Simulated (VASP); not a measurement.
# CuI (Marshite): GW quasiparticle gap, part 2 of 3

Aim: the quasiparticle gap of CuI (Marshite), and what it costs to get it. The cell is of the zinc-blende type, one of the forms listed for this formula. The start is a cell from a database of measured crystal structures.

VASP 6.6.1, plane waves and PAW; the level of theory is named at each step.

So far, gap on the k-mesh (eV): step 3 (empty bands) 1.11.

The database entry behind the starting cell differs from later determinations by our own check (about 0.15 % long (mineral sample)), so it need not match the best structure at ambient conditions.

### Step 4. G0W0, ENCUTGW 100, bands in the sums 128

This step: G0W0 on PBE; plane waves and PAW (Cu_GW, I_GW) (VASP 6.6.1).

One pass of GW corrects the levels to first order, with G and W from the starting orbitals.

File INCAR:

```
SYSTEM = CuI
PREC = Accurate
ENCUT = 440
ISMEAR = 0
SIGMA = 0.01
LREAL = .FALSE.
GGA = PE
NBANDS = 128
LASPH = .TRUE.
ALGO = EVGW0
NELMGW = 1
ENCUTGW = 100
NOMEGA = 48
PRECFOCK = Fast
NBANDSGW = 24
LWAVE = .FALSE.
LCHARG = .FALSE.
```

File POSCAR:

```
CuI
1.0
    0.0000000000      3.0315000000      3.0315000000
    3.0315000000      0.0000000000      3.0315000000
    3.0315000000      3.0315000000      0.0000000000
Cu I
1 1
Direct
    0.2500000000      0.2500000000      0.2500000000
    0.0000000000      0.0000000000      0.0000000000
```

File KPOINTS:

```
Automatic mesh
0
Gamma
6 6 6
0 0 0
```

The projector-augmented-wave data sets are Cu_GW and I_GW (PBE family, release 64).

Run with:

```bash
$ mpirun -np 8 vasp_std
```

Log:

```text
[banner, memory and clock lines left out]
running    8 mpi-ranks, on    1 nodes
 distrk:  each k-point on    8 cores,    1 groups
 distr:  one band on    1 cores,    8 groups

 POSCAR found type information on POSCAR CuI
 POSCAR found :  2 types and       2 ions
 [... a notice as in an earlier step ...]

|                                                                             |
|           W    W    AA    RRRRR   N    N  II  N    N   GGGG   !!!           |
|           W    W   A  A   R    R  NN   N  II  NN   N  G    G  !!!           |
|           W    W  A    A  R    R  N N  N  II  N N  N  G       !!!           |
|           W WW W  AAAAAA  RRRRR   N  N N  II  N  N N  G  GGG   !            |
|           WW  WW  A    A  R   R   N   NN  II  N   NN  G    G                |
|           W    W  A    A  R    R  N    N  II  N    N   GGGG   !!!           |
|                                                                             |
|     The default for ENCUTGWSOFT is different in this version of VASP.       |
|     please manually set ENCUTGWSOFT =100 in the INCAR file.                 |
|                                                                             |

 LDA part: xc-table for (Slater+PW92), standard interpolation
 found WAVECAR, reading the header
 POSCAR, INCAR and KPOINTS ok, starting setup
 FFT: planning ... GRIDC
 FFT: planning ... GRID_SOFT
 FFT: planning ... GRID
 reading WAVECAR
 the WAVECAR file was read successfully
 initial charge from wavefunction
 available memory per node:    151.32 GB, setting MAXMEM to    154950

 The Fermi energy was updated, please check that it is located mid-gap
 values below the HOMO (VB) or above the LUMO (CB) will cause erroneous energies
 E-fermi :   4.5210

 calculate exact exchange contribution
 the WAVEDER file was read successfully
energies w=
    0.000    0.000    0.477    0.000    0.952    0.000    1.423    0.000
    1.888    0.000    2.347    0.000    2.798    0.000    3.241    0.000
    3.676    0.000    4.102    0.000    4.521    0.000    4.934    0.000
    5.340    0.000    5.742    0.000    6.140    0.000    6.536    0.000
    6.931    0.000    7.328    0.000    7.727    0.000    8.131    0.000
    8.542    0.000    8.963    0.000    9.395    0.000    9.841    0.000
   10.306    0.000   10.791    0.000   11.303    0.000   11.845    0.000
   12.425    0.000   13.049    0.000   13.725    0.000   14.464    0.000
   15.281    0.000   16.191    0.000   17.218    0.000   18.389    0.000
   19.741    0.000   21.328    0.000   23.219    0.000   25.519    0.000
   28.381    0.000   32.042    0.000   36.891    0.000   43.616    0.000
   53.546    0.000   69.647    0.000  100.134    0.000  179.368    0.000
 responsefunction array rank=     144
 LDA part: xc-table for (Slater+PW92), standard interpolation

 min. memory requirement per mpi rank    270.0 MB, per node   2159.9 MB

 allocating   6 responsefunctions rank=   144
 shmem allocating  48 responsefunctions rank=   144
 response function shared by NCSHMEM nodes    1
 Doing            6  frequencies on each core in blocks of           48
NQ=   1    0.0000    0.0000    0.0000,
|.........|.........|.........|.........|.........|.........|.........|.........
 performed        560000 updates of chi_q(r,r)
[... 33 lines left out ...]
NQ=  10    0.3333    0.3333    0.0000,
|.........|.........|.........|.........|.........|.........|.........|.........
 performed      11134000 updates of chi_q(r,r)
 total number of BLAS operations       1501.94 Gflops
NQ=  11    0.5000    0.3333    0.0000,
|.........|.........|.........|.........|.........|.........|.........|.........
 performed      12641000 updates of chi_q(r,r)
 total number of BLAS operations       1687.33 Gflops
NQ=  12   -0.3333    0.3333    0.0000,
|.........|.........|.........|.........|.........|.........|.........|.........
 performed      13951000 updates of chi_q(r,r)
 total number of BLAS operations       1843.38 Gflops
NQ=  13    0.5000    0.5000    0.0000,
|.........|.........|.........|.........|.........|.........|.........|.........
 performed      14696000 updates of chi_q(r,r)
 total number of BLAS operations       1923.61 Gflops
NQ=  14    0.5000    0.3333    0.1667,
|.........|.........|.........|.........|.........|.........|.........|.........
 performed      16387000 updates of chi_q(r,r)
 total number of BLAS operations       2131.67 Gflops
NQ=  15   -0.3333    0.3333    0.1667,
|.........|.........|.........|.........|.........|.........|.........|.........
 performed      17980000 updates of chi_q(r,r)
 total number of BLAS operations       2321.37 Gflops
NQ=  16   -0.3333    0.5000    0.1667,
|.........|.........|.........|.........|.........|.........|.........|.........
 performed      19296000 updates of chi_q(r,r)
 total number of BLAS operations       2483.34 Gflops
 resolving degeneracies of screened two electron integrals

 calculate QP shifts <psi_nk| G(iteration)W_0 |psi_nk>: iteration 1
 entering main loop
```

The job ended after 2.3 min (8 MPI ranks of Intel Xeon 6975P-C (Granite Rapids), shared host; peak memory 2.6 GiB; 15 min of CPU time).

Parts of OUTCAR (step 4):

```text
The static configuration has the point symmetry T_d .

 Found     16 irreducible k-points:

   k-points           NKPTS =     16   k-points in BZ     NKDIM =    216   number of bands    NBANDS=    128

   NELECT =      18.0000    total number of electrons

 E-fermi :   4.5210

 QP shifts <psi_nk| G(iteration)W_0 |psi_nk>: iteration 1
 for sc-GW calculations column KS-energies equals QP-energies in previous step
 and V_xc(KS)=  KS-energies - (<T + V_ion + V_H > + <T+V_H+V_ion>^1  + <V_x>^1)
 k-point   1 :       0.0000    0.0000    0.0000
  band No.  KS-energies  QP-energies   sigma(KS)   V_xc(KS)     V^pw_x(r,r')   Z            occupation Imag(sigma)
    ...
      6       2.1170       1.3102     -20.1429     -18.8732     -28.3566       0.6355       2.0000       0.2214
      7       3.9648       3.2386     -18.0224     -17.0007     -22.9810       0.7108       2.0000       0.1297
      8       3.9648       3.2386     -18.0224     -17.0007     -22.9810       0.7108       2.0000       0.1297
      9       3.9648       3.2386     -18.0224     -17.0007     -22.9810       0.7108       2.0000       0.1297
     10       5.0771       5.5133      -8.7673      -9.3204      -5.1192       0.7887       0.0000      -0.0661
     11       8.8508       9.1346      -8.9057      -9.2746      -4.8207       0.7692       0.0000      -0.1054
     12       8.8508       9.1346      -8.9057      -9.2746      -4.8207       0.7692       0.0000      -0.1054
     13       8.8508       9.1346      -8.9057      -9.2746      -4.8207       0.7692       0.0000      -0.1054
    ...

 k-point   2 :       0.1667    0.0000    0.0000
  band No.  KS-energies  QP-energies   sigma(KS)   V_xc(KS)     V^pw_x(r,r')   Z            occupation Imag(sigma)
    ...
      6       2.1082       1.3031     -20.1044     -18.8365     -28.3104       0.6350       2.0000       0.2222
      7       3.0977       2.3590     -18.6005     -17.5136     -24.7615       0.6797       2.0000       0.1634
      8       3.7721       3.0265     -18.0109     -16.9559     -23.1436       0.7067       2.0000       0.1344
      9       3.7721       3.0265     -18.0109     -16.9559     -23.1436       0.7067       2.0000       0.1344
     10       6.0094       6.4367      -9.2477      -9.7934      -5.5813       0.7830       0.0000      -0.0717
     11       8.8446       9.1116      -8.9726      -9.3190      -4.9769       0.7707       0.0000      -0.1068
     12       9.1983       9.5003      -9.0366      -9.4309      -4.8801       0.7659       0.0000      -0.1134
     13       9.1983       9.5003      -9.0366      -9.4309      -4.8801       0.7659       0.0000      -0.1134
    ...

 k-point   3 :       0.3333    0.0000    0.0000
  band No.  KS-energies  QP-energies   sigma(KS)   V_xc(KS)     V^pw_x(r,r')   Z            occupation Imag(sigma)
    ...
      6       2.1189       1.3168     -20.1303     -18.8685     -28.3574       0.6356       2.0000       0.2233
      7       2.4114       1.6230     -19.8403     -18.6174     -27.6567       0.6448       2.0000       0.2156
      8       3.4260       2.6503     -18.0307     -16.9162     -23.5073       0.6960       2.0000       0.1446
      9       3.4260       2.6503     -18.0307     -16.9162     -23.5073       0.6960       2.0000       0.1446
     10       6.1943       6.6129      -9.1189      -9.6547      -5.3742       0.7813       0.0000      -0.0769
     11       9.4570       9.7428      -9.1148      -9.4895      -5.0249       0.7629       0.0000      -0.1183
     12       9.4570       9.7428      -9.1148      -9.4895      -5.0249       0.7629       0.0000      -0.1183
     13      10.3788      10.6404      -8.8834      -9.2284      -4.4740       0.7583       0.0000      -0.1715
    ...

[... 7 parts as in an earlier step ...]

[... 5 further parts left out ...]
```

Numbers from this step:

- quasiparticle gap on the mesh: 2.275 eV
- smallest direct quasiparticle gap on the mesh: 2.275 eV
- gap of the starting orbitals on the mesh: 1.112 eV

GW takes the gap from 1.112 to 2.275 eV. Spin-orbit coupling is left out. The value holds for 128 bands, ENCUTGW = 100 eV and this mesh, and isn't shown to be converged in them.

### Step 5. Empty bands

This step: PBE; plane waves and PAW (Cu_GW, I_GW) (VASP 6.6.1).

The empty bands are made again, for the run that follows.

File INCAR:

```
SYSTEM = CuI
PREC = Accurate
ENCUT = 440
ISMEAR = 0
SIGMA = 0.01
LREAL = .FALSE.
GGA = PE
NBANDS = 216
LASPH = .TRUE.
ALGO = Exact
NELM = 1
LWAVE = .TRUE.
LCHARG = .FALSE.
LOPTICS = .TRUE.
NEDOS = 1000
CSHIFT = 0.1
```

POSCAR is that of step 4.

KPOINTS is that of step 4.

Run with:

```bash
$ mpirun -np 8 vasp_std
```

Log:

```text
[banner, memory and clock lines left out]
running    8 mpi-ranks, on    1 nodes
[...]
[... a notice as in an earlier step ...]

 LDA part: xc-table for (Slater+PW92), standard interpolation
 found WAVECAR, reading the header
  number of bands has changed, file:    15 present:   216
  trying to continue reading WAVECAR, but it might fail
 POSCAR, INCAR and KPOINTS ok, starting setup
[...]
reading WAVECAR
 random initialization beyond band           15
 the WAVECAR file was read successfully
 initial charge from wavefunction
 entering main loop
       N       E                     dE             d eps       ncg     rms          rms(c)
DIA:   1    -0.557535891827E+01   -0.55754E+01    0.00000E+00     0   0.000E+00
   1 F= -.55753589E+01 E0= -.55753589E+01  d E =-.401966-103
 writing wavefunctions
 optical routines
 imaginary and real dielectric function
 recalculating local potential from charge density
 direction            1
 direction            2
 direction            3
```

The job ended after 9 s (8 MPI ranks; peak memory 1.6 GiB).

OUTCAR, selected parts (step 5):

```text
  Total        0.0086614      0.0086614      0.0086614     -0.0000000      0.0000000      0.0000000
  in kB        0.2490544      0.2490544      0.2490544     -0.0000000      0.0000000      0.0000000
  external PRESSURE =       0.2490544 kB  Pullay stress =       0.0000000 kB

  FREE ENERGIE OF THE ION-ELECTRON SYSTEM (eV)
  ---------------------------------------------------
  free  energy   TOTEN  =        -5.5753589183 eV

  energy  without entropy=       -5.5753589183  energy(sigma->0) =       -5.57535892

[... 2 parts as in an earlier step ...]

[... 2 further parts left out ...]
[key lines of the parts left out:]
E-fermi :   4.1161
```

WAVECAR now holds 216 bands for 18 electrons.

### Step 6. G0W0, ENCUTGW 140, bands in the sums 216

This step: G0W0 on PBE; plane waves and PAW (Cu_GW, I_GW) (VASP 6.6.1).

ENCUTGW rises to 140 eV and the bands with it, to about the number of plane waves under that cutoff.

File INCAR:

```
SYSTEM = CuI
PREC = Accurate
ENCUT = 440
ISMEAR = 0
SIGMA = 0.01
LREAL = .FALSE.
GGA = PE
NBANDS = 216
LASPH = .TRUE.
ALGO = EVGW0
NELMGW = 1
ENCUTGW = 140
NOMEGA = 48
PRECFOCK = Fast
NBANDSGW = 24
LWAVE = .FALSE.
LCHARG = .FALSE.
```

POSCAR is that of step 5.

KPOINTS is that of step 5.

Run with:

```bash
$ mpirun -np 8 vasp_std
```

Log:

```text
[banner, memory and clock lines left out]
running    8 mpi-ranks, on    1 nodes
[...]
[... a notice as in an earlier step ...]

|                                                                             |
|           W    W    AA    RRRRR   N    N  II  N    N   GGGG   !!!           |
|           W    W   A  A   R    R  NN   N  II  NN   N  G    G  !!!           |
|           W    W  A    A  R    R  N N  N  II  N N  N  G       !!!           |
|           W WW W  AAAAAA  RRRRR   N  N N  II  N  N N  G  GGG   !            |
|           WW  WW  A    A  R   R   N   NN  II  N   NN  G    G                |
|           W    W  A    A  R    R  N    N  II  N    N   GGGG   !!!           |
|                                                                             |
|     The default for ENCUTGWSOFT is different in this version of VASP.       |
|     please manually set ENCUTGWSOFT =140 in the INCAR file.                 |
|                                                                             |

[...]
total number of BLAS operations       7440.05 Gflops
NQ=  12   -0.3333    0.3333    0.0000,
|.........|.........|.........|.........|.........|.........|.........|.........
 performed      23834000 updates of chi_q(r,r)
 total number of BLAS operations       8243.86 Gflops
NQ=  13    0.5000    0.5000    0.0000,
|.........|.........|.........|.........|.........|.........|.........|.........
 performed      25115000 updates of chi_q(r,r)
 total number of BLAS operations       8749.22 Gflops
NQ=  14    0.5000    0.3333    0.1667,
|.........|.........|.........|.........|.........|.........|.........|.........
 performed      27993000 updates of chi_q(r,r)
 total number of BLAS operations       9764.72 Gflops
NQ=  15   -0.3333    0.3333    0.1667,
|.........|.........|.........|.........|.........|.........|.........|.........
 performed      30705000 updates of chi_q(r,r)
 total number of BLAS operations      10703.56 Gflops
NQ=  16   -0.3333    0.5000    0.1667,
|.........|.........|.........|.........|.........|.........|.........|.........
 performed      32950000 updates of chi_q(r,r)
 total number of BLAS operations      11480.92 Gflops
 resolving degeneracies of screened two electron integrals

 calculate QP shifts <psi_nk| G(iteration)W_0 |psi_nk>: iteration 1
 entering main loop
[key lines of the parts left out:]
E-fermi :   4.5210
```

Run time: 3.9 min. Hardware: 8 MPI ranks; peak memory 3.3 GiB; 25 min of CPU time.

Parts of OUTCAR (step 6):

```text
 QP shifts <psi_nk| G(iteration)W_0 |psi_nk>: iteration 1
 for sc-GW calculations column KS-energies equals QP-energies in previous step
 and V_xc(KS)=  KS-energies - (<T + V_ion + V_H > + <T+V_H+V_ion>^1  + <V_x>^1)
 k-point   1 :       0.0000    0.0000    0.0000
  band No.  KS-energies  QP-energies   sigma(KS)   V_xc(KS)     V^pw_x(r,r')   Z            occupation Imag(sigma)
    ...
      6       2.1170       1.3534     -20.0792     -18.8732     -28.3566       0.6333       2.0000       0.2112
      7       3.9648       3.2066     -18.0706     -17.0007     -22.9810       0.7087       2.0000       0.1237
      8       3.9648       3.2066     -18.0706     -17.0007     -22.9810       0.7087       2.0000       0.1237
      9       3.9648       3.2066     -18.0706     -17.0007     -22.9810       0.7087       2.0000       0.1237
     10       5.0771       5.3843      -8.9308      -9.3204      -5.1192       0.7887       0.0000      -0.0675
     11       8.8508       9.0469      -9.0197      -9.2746      -4.8207       0.7692       0.0000      -0.0973
     12       8.8508       9.0469      -9.0197      -9.2746      -4.8207       0.7692       0.0000      -0.0973
     13       8.8508       9.0469      -9.0197      -9.2746      -4.8207       0.7692       0.0000      -0.0973
    ...

[... 1 part as in an earlier step ...]

[... 2 further parts left out ...]
[key lines of the parts left out:]
E-fermi :   4.5210
```

The gap is now 2.178 eV, -97 meV against the GW run before. Spin-orbit coupling is left out.

### Step 7. Empty bands

This step: PBE; plane waves and PAW (Cu_GW, I_GW) (VASP 6.6.1).

The empty bands are made again, for the run that follows.

File INCAR:

```
SYSTEM = CuI
PREC = Accurate
ENCUT = 440
ISMEAR = 0
SIGMA = 0.01
LREAL = .FALSE.
GGA = PE
NBANDS = 312
LASPH = .TRUE.
ALGO = Exact
NELM = 1
LWAVE = .TRUE.
LCHARG = .FALSE.
LOPTICS = .TRUE.
NEDOS = 1000
CSHIFT = 0.1
```

POSCAR is that of step 6.

KPOINTS is that of step 6.

Run with:

```bash
$ mpirun -np 8 vasp_std
```

Log:

```text
[banner, memory and clock lines left out]
running    8 mpi-ranks, on    1 nodes
[...]
[... a notice as in an earlier step ...]

 LDA part: xc-table for (Slater+PW92), standard interpolation
 found WAVECAR, reading the header
  number of bands has changed, file:    15 present:   312
  trying to continue reading WAVECAR, but it might fail
 POSCAR, INCAR and KPOINTS ok, starting setup
[...]
reading WAVECAR
 random initialization beyond band           15
 the WAVECAR file was read successfully
 initial charge from wavefunction
 entering main loop
       N       E                     dE             d eps       ncg     rms          rms(c)
[... 1 cycle as in an earlier step ...]
   1 F= -.55753589E+01 E0= -.55753589E+01  d E =-.208570E-42
 writing wavefunctions
 optical routines
 imaginary and real dielectric function
 recalculating local potential from charge density
 direction            1
 direction            2
 direction            3
```

The job ended after 9.6 s (8 MPI ranks; peak memory 1.6 GiB; 58 s of CPU time).

Parts of OUTCAR (step 7):

```text
  Total        0.0086614      0.0086614      0.0086614     -0.0000000      0.0000000     -0.0000000
  in kB        0.2490545      0.2490545      0.2490545     -0.0000000      0.0000000     -0.0000000
  external PRESSURE =       0.2490545 kB  Pullay stress =       0.0000000 kB

 POSITION                                       TOTAL-FORCE (eV/Angst)
 -----------------------------------------------------------------------------------
      1.51575      1.51575      1.51575        -0.000000     -0.000000      0.000000
      0.00000      0.00000      0.00000         0.000000      0.000000     -0.000000
 -----------------------------------------------------------------------------------
    total drift:                                0.000002      0.000002      0.000002

[... 3 parts as in an earlier step ...]

[... 2 further parts left out ...]
[key lines of the parts left out:]
E-fermi :   4.0591
```

WAVECAR now holds 312 bands for 18 electrons.

### Rerun on a finer frequency grid

The frequency grid of the run of step 6 drew no warning, which doesn't mean that it is fine enough. The input set NOMEGA = 48 and nothing else about the grid, which reaches 181 eV with a spacing of 0.47 eV near 10 eV. A coarse grid also brings a wide broadening, because the default CSHIFT goes as OMEGAMAX/NOMEGA, and that shifts the quasiparticle levels.

The rerun takes more frequencies, sets the end of the grid's dense part (OMEGAMAX), and fixes CSHIFT so that grid and broadening can be tested one at a time. After a fresh ground state and empty bands, the GW step runs with these changes:

```diff
-NOMEGA = 48
+NOMEGA = 384
+MAXMEM = 1400
+OMEGAMAX = 30
+CSHIFT = 0.2
```

MAXMEM only caps each rank's memory. Started by `mpirun -np 8 vasp_std`, it gives these band edges in OUTCAR:

```text
 k-point   1 :       0.0000    0.0000    0.0000
  band No.  KS-energies  QP-energies   sigma(KS)   V_xc(KS)     V^pw_x(r,r')   Z            occupation Imag(sigma)
    ...
      9       3.9649       3.2288     -18.0415     -17.0006     -22.9810       0.7072       2.0000       0.0437
     10       5.0771       5.3755      -8.9406      -9.3204      -5.1192       0.7856       0.0000      -0.0528
```

All runs of the test:

| run | NOMEGA | OMEGAMAX (eV) | CSHIFT (eV) | spacing near 10 eV (eV) | gap (eV) | wall time |
| --- | --- | --- | --- | --- | --- | --- |
| first run | 48 | default | default | 0.47 | 2.178 | 3.9 min |
| the same again | 48 | default | default | 0.47 | 2.178 | 5.7 min |
| test | 192 | 30 | 0.4 | 0.29 | 2.178 | 6 min |
| test | 192 | 30 | 0.2 | 0.29 | 2.145 | 8 min |
| rerun | 384 | 30 | 0.2 | 0.15 | 2.147 | 7.8 min |
| test | 384 | 30 | 0.1 | 0.15 | 2.135 | 7.7 min |

Doubling the grid from 192 to 384 points moves the gap by 2 meV. Halving the broadening from 0.4 to 0.2 eV moves it by 34 meV, and halving it again by 12 meV. So the frequency integration is now good to about 0.03 eV. Differences are taken before rounding. The first run was on 8 MPI ranks of Intel Xeon 6975P-C (Granite Rapids), shared host. The new runs used another build of VASP 6.6.1, on 8 MPI ranks of AMD EPYC (Zen 4) in a virtual machine, shared host.

Each of these GW runs was repeated in this way:

| run | first gap (eV) | rerun (eV) | change (eV) | NOMEGA | last doubling (eV) | wall time, on various hosts |
| --- | --- | --- | --- | --- | --- | --- |
| G0W0 on PBE, 128 bands, ENCUTGW 100 eV (step 4) | 2.275 | 2.245 | -0.030 | 48 → 384 | +0.001 | 2.3 min (8 ranks) → 4 min (8 ranks) |
| G0W0 on PBE, 216 bands, ENCUTGW 140 eV (step 6) | 2.178 | 2.147 | -0.031 | 48 → 384 | +0.002 | 3.9 min (8 ranks) → 7.8 min (8 ranks) |

The coarse grids put every gap about 0.03 eV too high. The reruns' values replace them. Differences between these gaps change by up to 0.002 eV. Any other number above that rests on the quasiparticle levels is still that of the coarse grid. The reruns keep the bands, response cutoff and k mesh of the first, so they say nothing about convergence in those.

[end of part 2 of 3]

[Lines on the potential files, build, host, timing and source positions are cut from VASP's logs without a mark.]

[Logs are printed without paths, hosts, clocks, repeated set-up lines and the standing remarks that a program may print on its own settings, such as how far it seeks lower states.]

[Hosts, paths, dates, database ids (printed as entryN), source tags and the programs' standing remarks are cut or masked in the printed files.]

[Pressures printed for these runs are not shown converged in the cutoff: they can be off by several GPa and have the wrong sign.]
